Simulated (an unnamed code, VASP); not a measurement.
## One calculation of Si4N, two programs

Contents of INCAR:

```
PREC = Accurate
ENCUT = 600
EDIFF = 1E-7
ISMEAR = 0
SIGMA = 0.2
LREAL = False
LASPH = True
NELM = 120
ALGO = Normal
ISIF = 3
LWAVE = False
LCHARG = False
GGA = PE
IBRION = 2
NSW = 36
EDIFFG = -0.08
GGA_COMPAT = False
NELMIN = 4
```

The input KPOINTS:

```
Automatic mesh
0
Gamma
  6 6 2
```

The input POSCAR:

```
Si4N
1.0
    2.8377532200      0.0000000000      0.0000000000
   -1.4188766100      2.4575663800      0.0000000000
    0.0000000000      0.0000000000      9.1247426400
Si N
4 1
Direct
    0.3333333300      0.6666666700      0.8658552800
    0.3333333300      0.6666666700      0.3767953500
    0.6666666700      0.3333333300      0.1341447200
    0.6666666700      0.3333333300      0.6232046500
    0.0000000000      0.0000000000      0.0000000000
```

Input for the unnamed code:

```yaml
crystal:
  lattice:
    - [2.83775322, 0.0, 0.0]
    - [-1.41887661, 2.45756638, 0.0]
    - [0.0, 0.0, 9.12474264]
  atoms:
    - { symbol: Si, position: [0.33333333, 0.66666667, 0.86585528] }
    - { symbol: Si, position: [0.33333333, 0.66666667, 0.37679535] }
    - { symbol: Si, position: [0.66666667, 0.33333333, 0.13414472] }
    - { symbol: Si, position: [0.66666667, 0.33333333, 0.62320465] }
    - { symbol: "N", position: [0.0, 0.0, 0.0] }
basis:
  ecutwfc: 420
kpoints:
  mp_grid: { grid: [6, 6, 2] }
hamiltonian:
  xc: pbe
scf:
  occupations: { method: gaussian, width: 0.2 }
  lower_state_search: "off"
output:
  forces: true
  stress: true
  eigenvalues: true
relax:
  adjacent_minimum: "off"
  f_tol: 0.08
  max_steps: 16
  cell: { stress_tol: 0.8 }
```

Alike in both runs: task relaxation of cell and atoms; functional PBE; k mesh 6 × 6 × 2; occupations gaussian, width 0.2 eV; no spin polarisation.

```csv
,VASP,unnamed code
version,VASP 6.6.1,unnamed code
potentials or method,"VASP PAW PBE potentials, release 64 (Si, N)","scalar-relativistic, plane waves, PAW"
plane-wave cutoff (eV),600,420
valence electrons in the cell,21,21
```

|  | VASP | unnamed code | unnamed code less VASP |
| --- | --- | --- | --- |
| gap on the k mesh at the Fermi level, each at its own relaxed structure (eV) | none | none | - |
| relaxed volume (Å³/atom) | 12.56 | 12.43 | -0.137 |
| relaxed length of the cell vector where the two differ most in proportion (Å) | 2.801 | 2.782 | -0.0192 |

A gap of «none» marks a metal or a gap that the smearing closes.

The k mesh is coarse, so the values compare programs but aren't converged. Noted on VASP's run: the highest band isn't always empty, so the run may have too few bands.

Time and hardware:

- unnamed code: 5.5 s of wall time on 1 thread of an Intel Xeon Platinum 8375C (Ice Lake), started by `dft run input.yaml --threads 1 --pin off --max-ram 2560MiB --backend cpu --events-out ev --progress --plain --runs-dir out`.

Each time is that of a single run on a host shared with other jobs, which can slow it. The unnamed code's time covers its whole relaxation, of 6 steps. The unnamed code was a development build. These times show the scale of the cost.

Checking the settings:

The output of the VASP run above holds a warning:

```
Your highest band is occupied at some k-points! Unless you are
performing a calculation for an insulator or semiconductor, without
unoccupied bands, you have included TOO FEW BANDS!! Please increase
the parameter NBANDS in file INCAR to ensure that the highest band
is unoccupied at all k-points. It is always recommended to include
a few unoccupied bands to accelerate the convergence of
molecular-dynamics runs (even for insulators or semiconductors),
since the presence of unoccupied bands improves wavefunction
prediction and helps to suppress 'band-crossings'.
```

With 14 bands the highest one wasn't always empty. A run without an empty band can't tell whether further states should be occupied, and if they should, its results are off.

The run was repeated with this line in the INCAR, all else as before:

```
NBANDS = 20
```

The warning no longer appears.

|  | first run | second run |
| --- | --- | --- |
| energy per atom, σ → 0 (eV) | -5.4891 | -5.4920 |
| relaxed volume per atom (Å³) | 12.56 | 12.46 |
| relaxed length of the first cell vector (Å) | 2.801 | 2.785 |

With the change the energy per atom falls by 0.0029 eV. As far as this setting goes, the second run's values are the better ones. The other settings and the input cell are as before, and weren't tested.

Both runs used VASP 6.6.1, the later one in a build with local bug fixes that don't change this comparison.
